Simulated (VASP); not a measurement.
Input of a VASP 6.6.1 run:

File INCAR:

```
  PREC = Accurate
  ENCUT = 420
  EDIFF = 1E-6
  ISMEAR = -1
  SIGMA = 0.2887
  LREAL = Auto
  LASPH = True
  NELM = 120
  ALGO = Normal
  ISIF = 2
  LWAVE = False
  LCHARG = False
  GGA = PE
  ISYM = -1
  NBANDS = 163
  GGA_COMPAT = False
```

The input KPOINTS:

```
explicit points
1
Reciprocal
  0.25000000   0.25000000   0.25000000 1
```

POSCAR

```
Co3Ni5BRu15
1.0
    6.6433420000      0.4249620000      0.2441070000
    0.4249620000      7.1034400000     -0.0231330000
    0.2441070000     -0.0231330000      6.5337520000
Ru Ni Co B
15 5 3 1
Direct
    0.3943083591      0.3557722705      0.0628127069
    0.6426530717      0.3454119566      0.3645979066
    0.8919110534      0.6746916209      0.2376152186
    0.7246373901      0.2293659132      0.8231685044
    0.6611804504     -0.0063721525      0.1695570656
    0.2595063656      0.1155825323      0.3461690083
    0.8276144167      0.8763928023      0.7826639460
    0.1041173965      0.1602597172      0.8140415343
    0.8939025089      0.1128096344      0.4708021923
    0.9959875977      0.3084445078      0.1455901146
    0.9478408607      0.5610559062      0.8568847298
    0.5662245083      0.6425962186      0.9994632199
    0.6541088434      0.5482883282      0.6210454585
    0.5097478929      0.0358532240      0.6131374995
    0.2988843665      0.3778193764      0.6645817487
    0.2623108176      0.8093658151      0.7560037713
    0.0196650595      0.4266165065      0.5035516409
    1.0431239705      0.9382534296      0.1356932056
    0.1953916230      0.6794259186      0.0967994648
    0.0791777030      0.8042489640      0.4746369100
    0.3543221071      0.9946793203      0.0094800675
    0.2258737724      0.5181818050      0.3364946712
    0.4676650736      0.7408700200      0.3282592036
    0.7106799964      0.8647631157      0.4509099218
```

Potentials or basis: VASP PAW PBE potentials, release 64 (Ru_pv, Ni, Co, B).

The run is started by

```bash
$ cat potpaw_PBE.64/Ru_pv/POTCAR potpaw_PBE.64/Ni/POTCAR potpaw_PBE.64/Co/POTCAR potpaw_PBE.64/B/POTCAR > POTCAR
$ mpirun -np 1 vasp_std > vasp.out
```

Question: What does it give for the pressure?

Answer: 19.1 GPa.

Question: Predict the largest force.

Answer: 8.324 eV/Å.

Stress tensor (GPa, compression positive):
```
20.86 -3.14 -2.04
-3.14 16.01 -0.41
-2.04 -0.41 20.48
```

Caveat: the highest band isn't always empty, so the run may have too few bands; the atoms stand as in a frame of molecular dynamics; so wide a smearing shifts energies and pressures. Spin polarisation is off, so any magnetic state and its effect on volume and gap are missing.

The PBE single point behind this (24 atoms in its input) took 9 min of wall time on one MPI rank of Intel Xeon 8259CL. The host was shared, so the time is rough.

Follow-up:

There is a warning in the output of the VASP run above:

```
Your highest band is occupied at some k-points! Unless you are
performing a calculation for an insulator or semiconductor, without
unoccupied bands, you have included TOO FEW BANDS!! Please increase
the parameter NBANDS in file INCAR to ensure that the highest band
is unoccupied at all k-points. It is always recommended to include
a few unoccupied bands to accelerate the convergence of
molecular-dynamics runs (even for insulators or semiconductors),
since the presence of unoccupied bands improves wavefunction
prediction and helps to suppress 'band-crossings'.
```

With 163 bands the highest one wasn't always empty. A run without an empty band can't tell whether further states should be occupied, and if they should, its results are off.

So the calculation was run again with this line in the INCAR, all else as before:

```
NBANDS = 229
```

The warning no longer appears.

|  | first run | second run |
| --- | --- | --- |
| pressure (GPa) | 19.12 | 19.22 |
| largest force on an atom (eV/Å) | 8.324 | 8.326 |

Here the values hardly move, which could only be known by checking.

Both runs used VASP 6.6.1, the later one in a build with local bug fixes. The second took 248 s on one core of an Intel Xeon 6975P-C, on a shared host.
